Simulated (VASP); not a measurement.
# ZnSe in VASP: a series of runs, part 2 of 3

VASP 6.6.1. The steps go on from the part before.

## Step 3: Work function, PBEsol

This run uses another cell than the first one, of 27.62 Å³/atom, 0.607 times its volume.

INCAR reads:

```
PREC     = Accurate       # precision mode
ENCUT    = 520            # plane-wave cutoff, eV
EDIFF    = 1E-7           # SCF threshold, eV
ISMEAR   = 0              # smearing method
SIGMA    = 0.05           # smearing width, eV
LREAL    = F              # projectors in reciprocal space
LASPH    = T              # aspherical terms in the spheres
NELM     = 60             # most SCF steps
ALGO     = Fast           # electronic algorithm
ISIF     = 2              # what is computed and relaxed
LWAVE    = F              # write WAVECAR
LCHARG   = T              # write CHGCAR
LDIPOL   = T            
IDIPOL   = 3            
DIPOL    = 0.5 0.5 0.500
GGA      = PS             # functional
LVHAR    = T            
LVACPOTAV= T            
KPAR     = 8
```

KPOINTS reads:

```
regular mesh
0
Gamma
  4 6 1
```

POSCAR reads:

```
ZnSe
1.0
    5.6676000000      0.0000000000      0.0000000000
    0.0000000000      4.0075983930      0.0000000000
    0.0000000000      0.0000000000     17.0227951767
Zn Se
7 7
Direct
    0.5000000000      0.5000000000      0.1468618975
    0.0000000000      0.0000000000      0.2645745982
    0.5000000000      0.5000000000      0.3822872991
    0.0000000000      0.0000000000      0.5000000000
    0.5000000000      0.5000000000      0.6177127009
    0.0000000000      0.0000000000      0.7354254018
    0.5000000000      0.5000000000      0.8531381025
    0.7500000000      0.0000000000      0.1468618975
    0.2500000000      0.5000000000      0.2645745982
    0.7500000000      0.0000000000      0.3822872991
    0.2500000000      0.5000000000      0.5000000000
    0.7500000000      0.0000000000      0.6177127009
    0.2500000000      0.5000000000      0.7354254018
    0.7500000000      0.0000000000      0.8531381025
```

Potentials or basis: VASP PAW PBE potentials, release 64 (Zn, Se).

The run is started by

```bash
$ cat potpaw_PBE.64/Zn/POTCAR potpaw_PBE.64/Se/POTCAR > POTCAR
$ mpirun -np 8 vasp_std > vasp.out
```

OUTCAR:

```text
PREC = Accurate
   ENCUT = 520
   EDIFF = 1E-7
   ISMEAR = 0
   LREAL = F
   LASPH = T
   NELM = 60
   ISIF = 2
   GGA = PS

 ion  position               nearest neighbor table
   1  0.500  0.500  0.147-   9 2.45   8 2.45   8 2.45
   2  0.000  0.000  0.265-   8 2.45   9 2.45   9 2.45  10 2.45
   3  0.500  0.500  0.382-  10 2.45  10 2.45  11 2.45   9 2.45
   4  0.000  0.000  0.500-  11 2.45  11 2.45  12 2.45  10 2.45
   5  0.500  0.500  0.618-  12 2.45  12 2.45  13 2.45  11 2.45
   6  0.000  0.000  0.735-  14 2.45  13 2.45  13 2.45  12 2.45
   7  0.500  0.500  0.853-  13 2.45  14 2.45  14 2.45
   8  0.750  0.000  0.147-   2 2.45   1 2.45   1 2.45
   9  0.250  0.500  0.265-   1 2.45   2 2.45   2 2.45   3 2.45
  10  0.750  0.000  0.382-   3 2.45   3 2.45   4 2.45   2 2.45
  11  0.250  0.500  0.500-   4 2.45   4 2.45   5 2.45   3 2.45
  12  0.750  0.000  0.618-   5 2.45   5 2.45   6 2.45   4 2.45
  13  0.250  0.500  0.735-   7 2.45   6 2.45   6 2.45   5 2.45
[... 1144 lines left out ...]

------------------------ aborting loop because EDIFF is reached ----------------------------------------

  FORCE on cell =-STRESS in cart. coord.  units (eV):
  Direction    XX          YY          ZZ          XY          YZ          ZX
  --------------------------------------------------------------------------------------
  -------------------------------------------------------------------------------------
  Total       -4.3868529     -4.4783555     -1.6094434      0.0000000      0.0000000      0.0000000
  in kB      -18.1781381    -18.5573044     -6.6691739      0.0000000      0.0000000      0.0000000
  external PRESSURE =     -14.4682055 kB  Pullay stress =       0.0000000 kB

 VOLUME and BASIS-vectors are now :
 -----------------------------------------------------------------------------
  energy-cutoff  :      520.00
  volume of cell :      386.65
      direct lattice vectors                 reciprocal lattice vectors
     5.667600000  0.000000000  0.000000000     0.176441527  0.000000000  0.000000000
     0.000000000  4.007598393  0.000000000     0.000000000  0.249526001  0.000000000
     0.000000000  0.000000000 17.022795177     0.000000000  0.000000000  0.058744759

 POSITION                                       TOTAL-FORCE (eV/Angst)
 -----------------------------------------------------------------------------------
      2.83380      2.00380      2.50000         1.095397      0.000000      1.142830
      0.00000      0.00000      4.50380        -0.238176      0.000000      0.023233
      2.83380      2.00380      6.50760         0.166534     -0.000000      0.058079
      0.00000      0.00000      8.51140        -0.092004      0.000000      0.000000
      2.83380      2.00380     10.51520         0.166534      0.000000     -0.058079
      0.00000      0.00000     12.51900        -0.238176      0.000000     -0.023233
      2.83380      2.00380     14.52280         1.095397      0.000000     -1.142830
      4.25070      0.00000      2.50000        -0.553418      0.000000     -0.816678
      1.41690      2.00380      4.50380        -0.385993      0.000000     -0.326092
      4.25070      0.00000      6.50760        -0.021881      0.000000      0.095217
      1.41690      2.00380      8.51140        -0.032922      0.000000      0.000000
      4.25070      0.00000     10.51520        -0.021881      0.000000     -0.095217
      1.41690      2.00380     12.51900        -0.385993      0.000000      0.326092
      4.25070      0.00000     14.52280        -0.553418      0.000000      0.816678
 -----------------------------------------------------------------------------------
    total drift:                                0.000141     -0.000000      0.000000

  FREE ENERGIE OF THE ION-ELECTRON SYSTEM (eV)
  ---------------------------------------------------
  free  energy   TOTEN  =       -45.1415804696 eV

  energy  without entropy=      -45.1415804696  energy(sigma->0) =      -45.14158047
```

OSZICAR:

```text
N       E                     dE             d eps       ncg     rms          rms(c)
DAV:   1     0.103536483686E+04    0.10354E+04   -0.55184E+04  1800   0.181E+03
DAV:   2     0.117679079363E+03   -0.91769E+03   -0.88335E+03  1808   0.430E+02
DAV:   3    -0.378058700944E+02   -0.15548E+03   -0.15116E+03  1990   0.163E+02
DAV:   4    -0.477927205836E+02   -0.99869E+01   -0.99140E+01  2048   0.384E+01
DAV:   5    -0.479832122848E+02   -0.19049E+00   -0.19014E+00  2040   0.486E+00    0.122E+01
RMM:   6    -0.453920921668E+02    0.25911E+01   -0.80889E+00  1915   0.136E+01    0.974E+00
RMM:   7    -0.451331260833E+02    0.25897E+00   -0.23060E+00  2013   0.628E+00    0.343E+00
RMM:   8    -0.451517614636E+02   -0.18635E-01   -0.60773E-01  2107   0.250E+00    0.144E+00
RMM:   9    -0.451397932242E+02    0.11968E-01   -0.13197E-01  1998   0.208E+00    0.730E-01
RMM:  10    -0.451391667611E+02    0.62646E-03   -0.28233E-02  2071   0.925E-01    0.183E-01
RMM:  11    -0.451414472192E+02   -0.22805E-02   -0.63443E-03  2031   0.284E-01    0.152E-01
RMM:  12    -0.451413938565E+02    0.53363E-04   -0.18436E-03  2081   0.216E-01    0.387E-02
RMM:  13    -0.451414554012E+02   -0.61545E-04   -0.58061E-04  2102   0.755E-02    0.229E-02
RMM:  14    -0.451415699594E+02   -0.11456E-03   -0.15797E-04  2064   0.532E-02    0.260E-02
RMM:  15    -0.451415723108E+02   -0.23514E-05   -0.27595E-05  2127   0.188E-02    0.120E-02
RMM:  16    -0.451415787279E+02   -0.64171E-05   -0.17500E-05  2098   0.175E-02    0.398E-03
RMM:  17    -0.451415804657E+02   -0.17378E-05   -0.68497E-06  2085   0.877E-03    0.317E-03
RMM:  18    -0.451415804696E+02   -0.39236E-08   -0.93950E-07  1876   0.340E-03
   1 F= -.45141580E+02 E0= -.45141580E+02  d E =-.305362E-14
```

stdout:

```text
POSCAR found type information on POSCAR ZnSe
 POSCAR found :  2 types and      14 ions
 scaLAPACK will be used
 -----------------------------------------------------------------------------
[... 92 lines left out ...]
|     Did not find any points to average over, which means that no vacuum     |
|     field-free region was found. Please increase the size of  your cell     |
|     in the dimension of the dipole correction to obtain accurate            |
|     workfunction values.                                                    |
|                                                                             |
 -----------------------------------------------------------------------------
```

Run time: 2.6 min. Hardware: 8 MPI ranks of AMD EPYC 7R43 (Zen 3), shared host; peak memory 0.5 GiB.

What came out:

```yaml
Free_energy: -45.1416 eV
Largest_force: 1.583 eV/Å
Band_gap_on_the_k_mesh: 0.90 eV, direct
```

Forces in eV/Å, atoms in the order of the input:
```
Zn   1.095  0.000  1.143
Zn  -0.238  0.000  0.023
Zn   0.167  0.000  0.058
Zn  -0.092  0.000  0.000
Zn   0.167  0.000 -0.058
Zn  -0.238  0.000 -0.023
Zn   1.095  0.000 -1.143
Se  -0.553  0.000 -0.817
Se  -0.386  0.000 -0.326
Se  -0.022  0.000  0.095
Se  -0.033  0.000  0.000
Se  -0.022  0.000 -0.095
Se  -0.386  0.000  0.326
Se  -0.553  0.000  0.817
```

Levels at points of the mesh, in eV from the valence-band top:
| k point | band 60 | band 61 | band 62 | band 63 | band 64 | band 65 | band 66 | band 67 |
| --- | --- | --- | --- | --- | --- | --- | --- | --- |
| (0.00, 0.00, 0.00) | -0.15 | -0.08 | -0.07 | 0.00 | 0.90 | 1.87 | 2.73 | 3.11 |
| (0.50, 0.00, 0.00) | -0.60 | -0.57 | -0.51 | -0.35 | 1.74 | 2.18 | 2.88 | 2.91 |
| (0.00, 0.50, 0.00) | -1.42 | -1.36 | -0.63 | -0.31 | 2.02 | 2.54 | 3.09 | 3.31 |
| (0.50, 0.50, 0.00) | -1.08 | -1.04 | -0.64 | -0.27 | 1.59 | 2.23 | 3.09 | 3.55 |

Caveat: the PAW data sets were made with another functional, which shifts forces and pressure a little.

## Step 4: Work function, PBEsol

This run uses another cell than the first one, of 35.73 Å³/atom, 0.786 times its volume.

INCAR is that of step 3.

KPOINTS is that of step 3.

POSCAR reads:

```
ZnSe
1.0
    5.6676000000      0.0000000000      0.0000000000
    0.0000000000      4.0075983930      0.0000000000
    0.0000000000      0.0000000000     22.0227951767
Zn Se
7 7
Direct
    0.5000000000      0.5000000000      0.2270374837
    0.0000000000      0.0000000000      0.3180249890
    0.5000000000      0.5000000000      0.4090124945
    0.0000000000      0.0000000000      0.5000000000
    0.5000000000      0.5000000000      0.5909875055
    0.0000000000      0.0000000000      0.6819750110
    0.5000000000      0.5000000000      0.7729625163
    0.7500000000      0.0000000000      0.2270374837
    0.2500000000      0.5000000000      0.3180249890
    0.7500000000      0.0000000000      0.4090124945
    0.2500000000      0.5000000000      0.5000000000
    0.7500000000      0.0000000000      0.5909875055
    0.2500000000      0.5000000000      0.6819750110
    0.7500000000      0.0000000000      0.7729625163
```

Potentials or basis: VASP PAW PBE potentials, release 64 (Zn, Se).

The run is started by

```bash
$ cat potpaw_PBE.64/Zn/POTCAR potpaw_PBE.64/Se/POTCAR > POTCAR
$ mpirun -np 8 vasp_std > vasp.out
```

OUTCAR:

```text
PREC = Accurate
   ENCUT = 520
   EDIFF = 1E-7
   ISMEAR = 0
   LREAL = F
   LASPH = T
   NELM = 60
   ISIF = 2
   GGA = PS

 ion  position               nearest neighbor table
   1  0.500  0.500  0.227-   9 2.45   8 2.45   8 2.45
   2  0.000  0.000  0.318-   8 2.45   9 2.45   9 2.45  10 2.45
   3  0.500  0.500  0.409-  10 2.45  10 2.45   9 2.45  11 2.45
   4  0.000  0.000  0.500-  11 2.45  11 2.45  12 2.45  10 2.45
   5  0.500  0.500  0.591-  12 2.45  12 2.45  13 2.45  11 2.45
   6  0.000  0.000  0.682-  14 2.45  13 2.45  13 2.45  12 2.45
   7  0.500  0.500  0.773-  13 2.45  14 2.45  14 2.45
   8  0.750  0.000  0.227-   2 2.45   1 2.45   1 2.45
   9  0.250  0.500  0.318-   1 2.45   2 2.45   2 2.45   3 2.45
  10  0.750  0.000  0.409-   3 2.45   3 2.45   2 2.45   4 2.45
  11  0.250  0.500  0.500-   4 2.45   4 2.45   5 2.45   3 2.45
  12  0.750  0.000  0.591-   5 2.45   5 2.45   6 2.45   4 2.45
  13  0.250  0.500  0.682-   7 2.45   6 2.45   6 2.45   5 2.45
  14  0.750  0.000  0.773-   6 2.45   7 2.45   7 2.45

  LATTYP: Found a simple orthorhombic cell.
 ALAT       =     4.0075983930
[... 1143 lines left out ...]
  FORCE on cell =-STRESS in cart. coord.  units (eV):
  Direction    XX          YY          ZZ          XY          YZ          ZX
  --------------------------------------------------------------------------------------
  -------------------------------------------------------------------------------------
  Total       -4.2359925     -4.4103520     -1.8647418      0.0000000      0.0000000      0.0000000
  in kB      -13.5678158    -14.1262864     -5.9727380      0.0000000      0.0000000      0.0000000
  external PRESSURE =     -11.2222801 kB  Pullay stress =       0.0000000 kB

 VOLUME and BASIS-vectors are now :
 -----------------------------------------------------------------------------
  energy-cutoff  :      520.00
  volume of cell :      500.21
      direct lattice vectors                 reciprocal lattice vectors
     5.667600000  0.000000000  0.000000000     0.176441527  0.000000000  0.000000000
     0.000000000  4.007598393  0.000000000     0.000000000  0.249526001  0.000000000
     0.000000000  0.000000000 22.022795177     0.000000000  0.000000000  0.045407497

 POSITION                                       TOTAL-FORCE (eV/Angst)
 -----------------------------------------------------------------------------------
      2.83380      2.00380      5.00000         1.084039     -0.000000      1.120199
      0.00000      0.00000      7.00380        -0.235799      0.000000      0.018905
      2.83380      2.00380      9.00760         0.164760     -0.000000      0.055531
      0.00000      0.00000     11.01140        -0.091905     -0.000000     -0.000000
      2.83380      2.00380     13.01520         0.164760     -0.000000     -0.055531
      0.00000      0.00000     15.01900        -0.235799     -0.000000     -0.018905
      2.83380      2.00380     17.02280         1.084039      0.000000     -1.120199
      4.25070      0.00000      5.00000        -0.549185     -0.000000     -0.811900
      1.41690      2.00380      7.00380        -0.382206     -0.000000     -0.322257
      4.25070      0.00000      9.00760        -0.019463     -0.000000      0.092537
      1.41690      2.00380     11.01140        -0.032387     -0.000000     -0.000000
      4.25070      0.00000     13.01520        -0.019463     -0.000000     -0.092537
      1.41690      2.00380     15.01900        -0.382206     -0.000000      0.322257
      4.25070      0.00000     17.02280        -0.549185     -0.000000      0.811900
 -----------------------------------------------------------------------------------
    total drift:                               -0.000193     -0.000000      0.000000

  FREE ENERGIE OF THE ION-ELECTRON SYSTEM (eV)
  ---------------------------------------------------
  free  energy   TOTEN  =       -45.1732497277 eV

  energy  without entropy=      -45.1732497277  energy(sigma->0) =      -45.17324973

 vacuum level on the upper side and lower side of the slab         4.257         4.257
```

It took 4.5 min on 8 MPI ranks of AMD EPYC 7R43 (Zen 3), shared host; peak memory 0.65 GiB.

What came out:

| Property | Result |
| --- | --- |
| Free energy | -45.1732 eV |
| Largest force | 1.559 eV/Å |
| Band gap on the k mesh | 1.03 eV, direct |
| Ionisation potential of the upper face | 5.22 eV |

Forces on the atoms (eV/Å):
```
Zn   1.084  0.000  1.120
Zn  -0.236  0.000  0.019
Zn   0.165  0.000  0.056
Zn  -0.092  0.000  0.000
Zn   0.165  0.000 -0.056
Zn  -0.236  0.000 -0.019
Zn   1.084  0.000 -1.120
Se  -0.549  0.000 -0.812
Se  -0.382  0.000 -0.322
Se  -0.019  0.000  0.093
Se  -0.032  0.000  0.000
Se  -0.019  0.000 -0.093
Se  -0.382  0.000  0.322
Se  -0.549  0.000  0.812
```

Caveat: the PAW data sets were made with another functional, which shifts forces and pressure a little.

(Part 2 of 3 ends here.)

A second look at the settings:

The output of one of the VASP runs behind these results (ZnSe, PBEsol, 4×6×1 mesh) holds a warning:

```
The minimum charge density times volume of the cell along the axis
of the dipole correction is larger 1E-1, which could mean that your
workfunction is not accurate as there is no field free region in
your cell. Please consider either increasing the size of your cell
along the dipole correction (vacuum dimension) or perhaps
increasing the precision of your calculation.
```

The vacuum is too thin. The density hasn't died away where the dipole correction puts its step in the potential, so the correction isn't reliable.

The run was repeated with 8 Å more vacuum around the slab, and nothing else changed.

The warning no longer appears.

|  | first run | second run |
| --- | --- | --- |
| gap on the k mesh (eV) | 0.90 | 1.03 |
| energy per atom, σ → 0 (eV) | -3.2244 | -3.2267 |
| largest force on an atom (eV/Å) | 1.583 | 1.558 |

With the change the gap rises by 0.13 eV and the energy per atom falls by 0.0023 eV. As far as this setting goes, the second run's values are the better ones. The other settings are as before, and weren't tested. A separate warning, that VASP found no points to average the vacuum level over, does appear in the second run's output, so the level should be checked against the potential. The second run is a new one, and none of those above.

Both runs used VASP 6.6.1, the later one in a build with local bug fixes that don't change this comparison. The second took 12 min on one core of an Intel Xeon 6975P-C, on a shared host.
